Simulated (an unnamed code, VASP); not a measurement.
# Cross-check of TiO2 between VASP and the unnamed code, part 2 of 3

One calculation is typed for both programs; each brings its own data sets. How far apart do they land? The cell is taken from a series of runs on this material, whose earlier steps may have relaxed, scaled, displaced or heated it; both programs get it as it stands.

VASP 6.6.1 and the unnamed code.

So far: The starting structure; the unnamed code: zone-centre phonons, PBE, pair 1.

## Step 3: VASP: zone-centre phonons, PBE, pair 1

Level of this step: PBE, no spin polarisation; plane waves and PAW (Ti_sv, O) (VASP).

The same cell, functional and mesh now go to VASP, with its own data sets.

Lines of VASP's logs that name or quote its potential files are left out.

INCAR reads:

```
SYSTEM = TiO2
PREC = Accurate
ENCUT = 600
EDIFF = 1E-08
NELM = 120
ISMEAR = 0
SIGMA = 0.01
LREAL = .FALSE.
ALGO = Normal
GGA = PE
NBANDS = 18
LASPH = .TRUE.
LORBIT = 11
LWAVE = .FALSE.
LCHARG = .FALSE.
ISIF = 2
IBRION = 8
GGA_COMPAT = .FALSE.
EFERMI = MIDGAP
NELMDL = -8
KPAR = 2
```

POSCAR reads:

```
TiO2
1.0
    2.9969163761      0.0000000000      0.0000000000
   -1.4984581880      2.4955824180      0.0000000000
    0.0000000000      0.0000000000     28.7000000000
Ti O
1 2
Direct
    0.3342094061      0.6684188122      0.3484320557
    0.6662286302      0.3324572605      0.3874546568
    0.6662286302      0.3324572605      0.3094094546
```

KPOINTS reads:

```
Automatic mesh
0
Gamma
12 12 1
0 0 0
```

The projector-augmented-wave data sets are Ti_sv and O (PBE family, release 64).

Launch:

```bash
mpirun -np 2 vasp_std
```

Numbers of over 12 decimals in the logs are rounded to 6 here.

The log of the run:

```text
[banner, memory and clock lines left out]
running    2 mpi-ranks, on    1 nodes
 distrk:  each k-point on    1 cores,    2 groups
 distr:  one band on    1 cores,    1 groups

 POSCAR found type information on POSCAR TiO
 POSCAR found :  2 types and       3 ions
 LDA part: xc-table for (Slater+PW92), standard interpolation
 POSCAR, INCAR and KPOINTS ok, starting setup
 FFT: planning ... GRIDC
 FFT: planning ... GRID_SOFT
 FFT: planning ... GRID
 WAVECAR not read
 entering main loop
       N       E                     dE             d eps       ncg     rms          rms(c)
DAV:   1     0.237015071618E+03    0.23702E+03   -0.12322E+04  1900   0.118E+03
DAV:   2     0.547501641622E+01   -0.23154E+03   -0.22360E+03  2106   0.300E+02
DAV:   3    -0.320322276301E+02   -0.37507E+02   -0.37337E+02  2372   0.124E+02
DAV:   4    -0.335369549583E+02   -0.15047E+01   -0.15022E+01  2204   0.244E+01
DAV:   5    -0.336308149349E+02   -0.93860E-01   -0.93835E-01  2264   0.453E+00
DAV:   6    -0.336323025898E+02   -0.14877E-02   -0.14876E-02  2124   0.648E-01
DAV:   7    -0.336323463245E+02   -0.43735E-04   -0.43734E-04  2344   0.946E-02
DAV:   8    -0.336323466630E+02   -0.33846E-06   -0.33843E-06  2154   0.984E-03    0.205E+01
DAV:   9    -0.277202141819E+02    0.59121E+01   -0.69770E+01  1918   0.791E+01    0.203E+01
DAV:  10    -0.266447550427E+02    0.10755E+01   -0.60673E+01  1878   0.599E+01    0.974E+00
DAV:  11    -0.252334559142E+02    0.14113E+01   -0.29722E+00  1770   0.198E+01    0.346E+00
DAV:  12    -0.250918898136E+02    0.14157E+00   -0.88712E-01  2246   0.790E+00    0.152E+00
DAV:  13    -0.250990809145E+02   -0.71911E-02   -0.96156E-02  1830   0.290E+00    0.543E-01
DAV:  14    -0.250989074420E+02    0.17347E-03   -0.10822E-02  1900   0.804E-01    0.610E-01
[...]
DAV:  24    -0.250938432210E+02   -0.78991E-05   -0.59352E-07  1812   0.546E-03    0.583E-04
DAV:  25    -0.250938459267E+02   -0.27056E-05   -0.20594E-07  2126   0.346E-03    0.873E-04
DAV:  26    -0.250938473349E+02   -0.14083E-05   -0.15868E-07  1800   0.348E-03    0.458E-04
DAV:  27    -0.250938480415E+02   -0.70661E-06   -0.34712E-08  1634   0.158E-03    0.124E-04
DAV:  28    -0.250938482414E+02   -0.19987E-06   -0.31211E-09  1318   0.419E-04    0.478E-05
DAV:  29    -0.250938483268E+02   -0.85359E-07   -0.63469E-10  1130   0.243E-04    0.501E-05
DAV:  30    -0.250938483459E+02   -0.19101E-07    0.28432E-11  1018   0.128E-04    0.137E-05
DAV:  31    -0.250938483544E+02   -0.85865E-08    0.11189E-10  1004   0.679E-05
   1 F= -.25093848E+02 E0= -.25093848E+02  d E =0.000000E+00
 Linear response reoptimize wavefunctions to high precision
DAV:   1    -0.250938483614E+02   -0.70017E-08    0.17177E-10  1138   0.378E-05
DAV:   2    -0.250938483614E+02    0.14552E-10    0.20925E-10  1000   0.138E-05
 Linear response DOF=           6
 Linear response progress:
  Degree of freedom:   1/  6
       N       E                     dE             d eps       ncg     rms          rms(c)
RMM:   1    -0.710116522777E+00   -0.71012E+00    0.68112E+00  2755   0.124E+02
RMM:   2    -0.687866822572E+00    0.22250E-01   -0.14418E-01  4381   0.348E+00    0.264E-01
RMM:   3    -0.684929873422E+00    0.29369E-02   -0.22612E-02  5087   0.925E-01    0.144E-01
RMM:   4    -0.683976686726E+00    0.95319E-03   -0.13534E-02  5453   0.474E-01    0.271E-02
RMM:   5    -0.684823758739E+00   -0.84707E-03   -0.23038E-03  5814   0.182E-01    0.240E-02
RMM:   6    -0.685756477705E+00   -0.93272E-03   -0.24009E-04  5406   0.707E-02    0.890E-03
RMM:   7    -0.686021815995E+00   -0.26534E-03   -0.73710E-05  5634   0.376E-02    0.363E-03
RMM:   8    -0.685972225056E+00    0.49591E-04   -0.14897E-05  5846   0.177E-02    0.898E-04
RMM:   9    -0.685920020427E+00    0.52205E-04   -0.29490E-06  5859   0.967E-03    0.171E-03
RMM:  10    -0.685967493766E+00   -0.47473E-04   -0.22905E-06  5541   0.573E-03    0.590E-04
RMM:  11    -0.685989586091E+00   -0.22092E-04   -0.10620E-06  5871   0.354E-03    0.644E-05
RMM:  12    -0.685995484020E+00   -0.58979E-05   -0.28881E-06  6260   0.220E-03    0.119E-04
RMM:  13    -0.685995557439E+00   -0.73420E-07   -0.27034E-06  6291   0.142E-03    0.832E-05
[...]
RMM:  10    -0.654207896981E+00   -0.35428E-04   -0.27780E-06  3336   0.643E-03    0.773E-04
RMM:  11    -0.654244497573E+00   -0.36601E-04   -0.14256E-06  3205   0.384E-03    0.225E-04
RMM:  12    -0.654238226971E+00    0.62706E-05   -0.18218E-06  3612   0.215E-03    0.703E-05
RMM:  13    -0.654239086685E+00   -0.85971E-06   -0.44622E-07  3466   0.126E-03    0.619E-05
RMM:  14    -0.654241911021E+00   -0.28243E-05   -0.79170E-07  3449   0.819E-04    0.176E-05
RMM:  15    -0.654242374571E+00   -0.46355E-06   -0.18121E-07  3632   0.525E-04    0.132E-05
RMM:  16    -0.654243940758E+00   -0.15662E-05   -0.12634E-07  3277   0.390E-04    0.434E-05
RMM:  17    -0.654243022536E+00    0.91822E-06   -0.12435E-07  3400   0.278E-04    0.129E-05
RMM:  18    -0.654242611681E+00    0.41085E-06   -0.99988E-08  3420   0.206E-04    0.293E-06
RMM:  19    -0.654242660852E+00   -0.49170E-07   -0.81811E-08  3573   0.149E-04    0.370E-06
RMM:  20    -0.654242602398E+00    0.58454E-07   -0.23795E-08  3455   0.116E-04    0.582E-06
RMM:  21    -0.654242590991E+00    0.11406E-07   -0.32053E-08  3443   0.895E-05    0.809E-06
[...]
RMM:  19    -0.988380070530E+00    0.11383E-07    0.10540E-06  3277   0.126E-04    0.429E-06
RMM:  20    -0.988380003742E+00    0.66788E-07    0.32270E-07  3366   0.725E-05    0.164E-06
RMM:  21    -0.988380037072E+00   -0.33330E-07    0.30829E-07  3478   0.438E-05    0.116E-06
RMM:  22    -0.988380037214E+00   -0.14167E-09    0.13905E-09  3266   0.300E-05    0.684E-07
 first order change of Fermi-energy  -0.49694E-03
 force on displaced ion       1 direction 3 :  -0.000  -0.000 -22.737
 Linear response progress:
  Degree of freedom:   4/  6
       N       E                     dE             d eps       ncg     rms          rms(c)
RMM:   1    -0.366099894684E+00   -0.36610E+00    0.17219E-01  5919   0.375E+00
RMM:   2    -0.354409314504E+00    0.11691E-01   -0.12886E-02  4995   0.904E-01    0.188E-01
RMM:   3    -0.356244482265E+00   -0.18352E-02   -0.29726E-03  5848   0.306E-01    0.100E-01
RMM:   4    -0.358129661101E+00   -0.18852E-02   -0.86552E-04  5744   0.191E-01    0.243E-02
RMM:   5    -0.358395355300E+00   -0.26569E-03   -0.38659E-04  6539   0.875E-02    0.594E-03
RMM:   6    -0.358388256642E+00    0.70987E-05   -0.70271E-05  6644   0.392E-02    0.402E-03
RMM:   7    -0.358377312046E+00    0.10945E-04   -0.32372E-05  6566   0.196E-02    0.299E-03
RMM:   8    -0.358372907498E+00    0.44045E-05   -0.32259E-05  6473   0.111E-02    0.881E-04
RMM:   9    -0.358379679594E+00   -0.67721E-05   -0.15245E-05  6623   0.600E-03    0.305E-04
RMM:  10    -0.358382276972E+00   -0.25974E-05   -0.53483E-06  6770   0.334E-03    0.101E-04
RMM:  11    -0.358382408370E+00   -0.13140E-06   -0.37234E-06  6715   0.186E-03    0.832E-05
RMM:  12    -0.358382143997E+00    0.26437E-06   -0.22137E-06  6697   0.108E-03    0.548E-05
RMM:  13    -0.358381811864E+00    0.33213E-06   -0.13848E-06  6694   0.621E-04    0.216E-05
RMM:  14    -0.358381909555E+00   -0.97691E-07   -0.64188E-07  6848   0.362E-04    0.256E-05
RMM:  15    -0.358381856641E+00    0.52914E-07   -0.30515E-07  6695   0.211E-04    0.839E-06
RMM:  16    -0.358381824644E+00    0.31997E-07   -0.25121E-07  6773   0.125E-04    0.543E-06
RMM:  17    -0.358381832078E+00   -0.74343E-08   -0.13198E-07  6591   0.740E-05    0.723E-06
RMM:  18    -0.358381829779E+00    0.22988E-08   -0.27303E-08  6876   0.432E-05    0.475E-06
 first order change of Fermi-energy  -0.26823E-04
 force on displaced ion       2 direction 1 :   0.714   0.080  -0.003
 Linear response progress:
  Degree of freedom:   5/  6
       N       E                     dE             d eps       ncg     rms          rms(c)
RMM:   1    -0.367181501571E+00   -0.36718E+00    0.15524E-01  3439   0.381E+00
RMM:   2    -0.353796400993E+00    0.13385E-01   -0.14025E-02  2915   0.941E-01    0.195E-01
RMM:   3    -0.355677575663E+00   -0.18812E-02   -0.31940E-03  3374   0.312E-01    0.106E-01
RMM:   4    -0.357611047973E+00   -0.19335E-02   -0.97995E-04  3327   0.198E-01    0.370E-02
RMM:   5    -0.357801574658E+00   -0.19053E-03   -0.37008E-04  3575   0.102E-01    0.242E-02
RMM:   6    -0.357927634739E+00   -0.12606E-03   -0.11137E-04  3548   0.577E-02    0.574E-03
RMM:   7    -0.357880604748E+00    0.47030E-04   -0.41330E-05  3822   0.312E-02    0.215E-03
RMM:   8    -0.357894143058E+00   -0.13538E-04   -0.11458E-05  3864   0.156E-02    0.898E-04
RMM:   9    -0.357902089913E+00   -0.79469E-05   -0.26142E-06  3875   0.811E-03    0.265E-04
RMM:  10    -0.357900824089E+00    0.12658E-05   -0.10372E-06  3921   0.438E-03    0.235E-04
RMM:  11    -0.357900302546E+00    0.52154E-06   -0.77916E-07  3847   0.245E-03    0.135E-04
RMM:  12    -0.357899661027E+00    0.64152E-06   -0.14171E-07  3835   0.145E-03    0.587E-05
RMM:  13    -0.357899095926E+00    0.56510E-06   -0.64761E-07  3854   0.817E-04    0.339E-05
RMM:  14    -0.357899269433E+00   -0.17351E-06   -0.66246E-08  3830   0.490E-04    0.264E-05
RMM:  15    -0.357899245593E+00    0.23839E-07   -0.91955E-08  3841   0.280E-04    0.765E-06
RMM:  16    -0.357899187563E+00    0.58030E-07    0.16357E-07  3635   0.178E-04    0.972E-06
RMM:  17    -0.357899190283E+00   -0.27199E-08   -0.31299E-08  3901   0.101E-04    0.659E-06
 first order change of Fermi-energy   0.27932E+00
 force on displaced ion       2 direction 2 :   0.000   0.732  -0.841
 Linear response progress:
  Degree of freedom:   6/  6
       N       E                     dE             d eps       ncg     rms          rms(c)
RMM:   1    -0.422023802737E+00   -0.42202E+00    0.12494E-01  3332   0.376E+00
RMM:   2    -0.405418407331E+00    0.16605E-01   -0.15686E-02  3017   0.896E-01    0.263E-01
RMM:   3    -0.406355915539E+00   -0.93751E-03   -0.21217E-03  3056   0.292E-01    0.155E-01
RMM:   4    -0.407047031765E+00   -0.69112E-03   -0.13956E-03  2917   0.264E-01    0.139E-01
RMM:   5    -0.407522258120E+00   -0.47523E-03   -0.52989E-04  3011   0.163E-01    0.214E-02
RMM:   6    -0.407349880918E+00    0.17238E-03   -0.16485E-04  3463   0.737E-02    0.877E-03
RMM:   7    -0.407350664884E+00   -0.78397E-06   -0.46667E-05  3799   0.342E-02    0.975E-03
RMM:   8    -0.407360334458E+00   -0.96696E-05   -0.86444E-06  3798   0.157E-02    0.123E-02
RMM:   9    -0.407285536523E+00    0.74798E-04   -0.34491E-06  3309   0.171E-02    0.498E-03
RMM:  10    -0.407282498202E+00    0.30383E-05   -0.36218E-06  3242   0.956E-03    0.206E-03
RMM:  11    -0.407270924829E+00    0.11573E-04   -0.76678E-06  3439   0.638E-03    0.197E-03
RMM:  12    -0.407261810394E+00    0.91144E-05   -0.75083E-06  3360   0.434E-03    0.166E-03
RMM:  13    -0.407253661881E+00    0.81485E-05   -0.67246E-06  3531   0.256E-03    0.107E-03
RMM:  14    -0.407251062086E+00    0.25998E-05    0.36336E-06  3355   0.206E-03    0.196E-04
RMM:  15    -0.407249143261E+00    0.19188E-05   -0.25648E-06  3637   0.121E-03    0.248E-04
RMM:  16    -0.407248003957E+00    0.11393E-05    0.15428E-06  3542   0.677E-04    0.980E-05
RMM:  17    -0.407247752682E+00    0.25127E-06    0.43649E-08  3834   0.338E-04    0.111E-04
RMM:  18    -0.407247505523E+00    0.24716E-06    0.69519E-07  3319   0.384E-04    0.582E-05
RMM:  19    -0.407247438138E+00    0.67384E-07    0.71410E-07  3638   0.158E-04    0.261E-05
RMM:  20    -0.407247304268E+00    0.13387E-06    0.15000E-07  3569   0.107E-04    0.506E-06
RMM:  21    -0.407247228277E+00    0.75990E-07    0.51735E-08  3654   0.617E-05    0.435E-06
RMM:  22    -0.407247219028E+00    0.92491E-08    0.28712E-08  3467   0.462E-05    0.401E-06
 first order change of Fermi-energy  -0.21741E+01
 force on displaced ion       2 direction 3 :  -0.000  -0.770 -20.626
 Linear response finished
```

Parts of OUTCAR (step 3):

```text
ion  position               nearest neighbor table
   1  0.334  0.668  0.348-   2 2.00   3 2.00   2 2.05   3 2.05   2 2.05   3 2.05
   2  0.666  0.332  0.387-   1 2.00   1 2.05   1 2.05
   3  0.666  0.332  0.309-   1 2.00   1 2.05   1 2.05

  LATTYP: Found a base centered orthorhombic cell.
 ALAT       =     2.9969163761
 B/A-ratio  =     1.6654334688
 C/A-ratio  =     9.5765101185

 Subroutine GETGRP returns: Found  4 space group operations
 (whereof  2 operations were pure point group operations)

The static configuration has the point symmetry C_1h.
 The point group associated with its full space group is C_2v.

 Found     43 irreducible k-points:

   k-points           NKPTS =     43   k-points in BZ     NKDIM =     43   number of bands    NBANDS=     18

   dimension x,y,z NGX =    24 NGY =   24 NGZ =  240
   dimension x,y,z NGXF=    48 NGYF=   48 NGZF=  480

   ENCUT  =  600.0 eV  44.10 Ry    6.64 a.u.   5.99  5.81 57.32*2*pi/ulx,y,z

   NELECT =      24.0000    total number of electrons

 k-points in reciprocal lattice and weights: Automatic mesh
   0.00000000  0.00000000  0.00000000       0.007
   0.08333333 -0.00000000  0.00000000       0.028
   0.16666667  0.00000000  0.00000000       0.028
   0.25000000 -0.00000000  0.00000000       0.028
   0.33333333  0.00000000  0.00000000       0.028
   0.41666667  0.00000000  0.00000000       0.028
   0.50000000 -0.00000000  0.00000000       0.014
   0.00000000  0.08333333  0.00000000       0.014
   0.08333333  0.08333333  0.00000000       0.028
[...]
0.16666667  0.41666667  0.00000000       0.014
   0.00000000  0.50000000  0.00000000       0.007

 average (electrostatic) potential at core
       1 -87.5451       2 -80.6022       3 -80.6022

  Total       -2.6757628     -1.1901566      0.0601031     -0.0000000      0.0000000      0.0000000
  in kB      -19.9723766     -8.8835438      0.4486207     -0.0000000      0.0000000      0.0000000
  external PRESSURE =      -9.4690999 kB  Pullay stress =       0.0000000 kB

  energy-cutoff  :      600.00
  volume of cell :      214.65
      direct lattice vectors                 reciprocal lattice vectors
     2.996916376  0.000000000  0.000000000     0.333676311  0.200354032  0.000000000
    -1.498458188  2.495582418  0.000000000     0.000000000  0.400708064  0.000000000
     0.000000000  0.000000000 28.700000000     0.000000000  0.000000000  0.034843206

 POSITION                                       TOTAL-FORCE (eV/Angst)
 -----------------------------------------------------------------------------------
      0.00000      1.66809     10.00000        -0.000000     -0.018518      0.000000
      1.49846      0.82967     11.11995         0.000000      0.009259      0.062907
      1.49846      0.82967      8.88005         0.000000      0.009259     -0.062907
 -----------------------------------------------------------------------------------
    total drift:                                0.000001     -0.000304      0.000014

 Eigenvectors and eigenvalues of the dynamical matrix
 ----------------------------------------------------

   1 f  =   21.381414 THz   134.343385 2PiTHz  713.207193 cm-1    88.426382 meV
             X         Y         Z           dx          dy          dz
      0.000000  1.668094 10.000000     0.000000    0.029959   -0.000000
      1.498458  0.829674 11.119949    -0.000000   -0.026108   -0.706307
      1.498458  0.829674  8.880051    -0.000000   -0.026108    0.706307

   2 f  =   17.042222 THz   107.079437 2PiTHz  568.467324 cm-1    70.480934 meV
             X         Y         Z           dx          dy          dz
      0.000000  1.668094 10.000000     0.000000   -0.000000    0.632337
      1.498458  0.829674 11.119949    -0.000000   -0.029361   -0.547004
      1.498458  0.829674  8.880051     0.000000    0.029361   -0.547004

   3 f  =   11.548677 THz    72.562478 2PiTHz  385.222399 cm-1    47.761469 meV
             X         Y         Z           dx          dy          dz
      0.000000  1.668094 10.000000    -0.000000   -0.632156   -0.000000
      1.498458  0.829674 11.119949     0.000000    0.546863   -0.033621
      1.498458  0.829674  8.880051     0.000000    0.546863    0.033621

   4 f  =   11.157113 THz    70.102209 2PiTHz  372.161234 cm-1    46.142091 meV
             X         Y         Z           dx          dy          dz
      0.000000  1.668094 10.000000    -0.633259    0.000000   -0.000000
      1.498458  0.829674 11.119949     0.547258   -0.000000    0.000000
      1.498458  0.829674  8.880051     0.547258   -0.000000   -0.000000

   5 f  =    0.001504 THz     0.009451 2PiTHz    0.050175 cm-1     0.006221 meV
             X         Y         Z           dx          dy          dz
      0.000000  1.668094 10.000000     0.000000   -0.000000   -0.774252
      1.498458  0.829674 11.119949     0.000000   -0.000126   -0.447512
      1.498458  0.829674  8.880051     0.000000    0.000126   -0.447512

   6 f/i=    0.003838 THz     0.024114 2PiTHz    0.128017 cm-1     0.015872 meV
             X         Y         Z           dx          dy          dz
      0.000000  1.668094 10.000000     0.000000    0.774262   -0.000000
      1.498458  0.829674 11.119949     0.000000    0.447504   -0.000121
      1.498458  0.829674  8.880051     0.000000    0.447504    0.000121

   7 f/i=    0.004736 THz     0.029760 2PiTHz    0.157993 cm-1     0.019589 meV
             X         Y         Z           dx          dy          dz
      0.000000  1.668094 10.000000     0.773940   -0.000000    0.000000
      1.498458  0.829674 11.119949     0.447782   -0.000000    0.000000
      1.498458  0.829674  8.880051     0.447782   -0.000000    0.000000

   8 f/i=    9.816359 THz    61.678001 2PiTHz  327.438484 cm-1    40.597180 meV
             X         Y         Z           dx          dy          dz
      0.000000  1.668094 10.000000     0.000000   -0.000000    0.000000
      1.498458  0.829674 11.119949    -0.707107    0.000000   -0.000000
      1.498458  0.829674  8.880051     0.707107   -0.000000   -0.000000

   9 f/i=   10.170223 THz    63.901397 2PiTHz  339.242131 cm-1    42.060645 meV
             X         Y         Z           dx          dy          dz
      0.000000  1.668094 10.000000    -0.000000   -0.000000    0.026141
      1.498458  0.829674 11.119949     0.000000    0.706497   -0.022812
      1.498458  0.829674  8.880051    -0.000000   -0.706497   -0.022812

 ELASTIC MODULI CONTR FROM IONIC RELAXATION (kBar)
 Direction    XX          YY          ZZ          XY          YZ          ZX
 --------------------------------------------------------------------------------
 XX         -14.9656    -15.0763    -75.6706     -0.0000      0.0000      0.0000
 YY         -15.0763    -15.5433    -84.1033     -0.0000      0.0000      0.0000
 ZZ         -75.6706    -84.1033   -556.9696     -0.0000      0.0000      0.0000
 XY          -0.0000     -0.0000     -0.0000     -7.0055     -0.0000     -0.0000
 YZ           0.0000      0.0000      0.0000     -0.0000     -0.6034     -0.0000
 ZX           0.0000      0.0000      0.0000     -0.0000     -0.0000      0.0000
 --------------------------------------------------------------------------------
```

This run has no spin polarisation, so a moment on Ti, if there is one, isn't seen. The gap is read on the k-mesh alone, so it is an upper bound where the band edges lie off the mesh. Energies printed during the response cycles are not total energies of the cell.

## Step 4: Side by side

Known differences besides the potentials themselves: fixed occupations in the unnamed code, narrow Gaussian smearing in VASP; the unnamed code cuts the interaction across the vacuum, VASP repeats the sheet without a dipole correction; the cutoff is 420 eV in the unnamed code and 600 eV in VASP. Total energies have different zeros and are not compared.

The two programs side by side:

| quantity | unnamed code | VASP | difference |
| --- | --- | --- | --- |
| optical mode 1 (imaginary, printed as negative) (cm⁻¹) | -340.8 | -339.2 | -1.6 |
| optical mode 2 (imaginary, printed as negative) (cm⁻¹) | -330.1 | -327.4 | -2.7 |
| optical mode 3 (cm⁻¹) | 366.1 | 372.2 | -1.62 % |
| optical mode 4 (cm⁻¹) | 379.0 | 385.2 | -1.62 % |
| optical mode 5 (cm⁻¹) | 569.9 | 568.5 | +0.24 % |
| optical mode 6 (cm⁻¹) | 713.0 | 713.2 | -0.02 % |

Modes are paired by rising frequency, not by their patterns, so a pair may set unlike modes beside each other; they are those without the splitting of longitudinal modes. Where the cell holds vacuum, a pressure given here is an average over it and none of the material.

(Continued in part 3 of 3.)

[Lines on the potential files, build, host, timing and source positions are cut from VASP's logs without a mark.]

[Logs are printed without paths, hosts, clocks, repeated set-up lines and the standing remarks that a program may print on its own settings, such as how far it seeks lower states.]

[Hosts, paths, dates, database ids (printed as entryN), source tags and the programs' standing remarks are cut or masked in the printed files.]

[VASP runs that did not converge can be left out without a line of their own.]
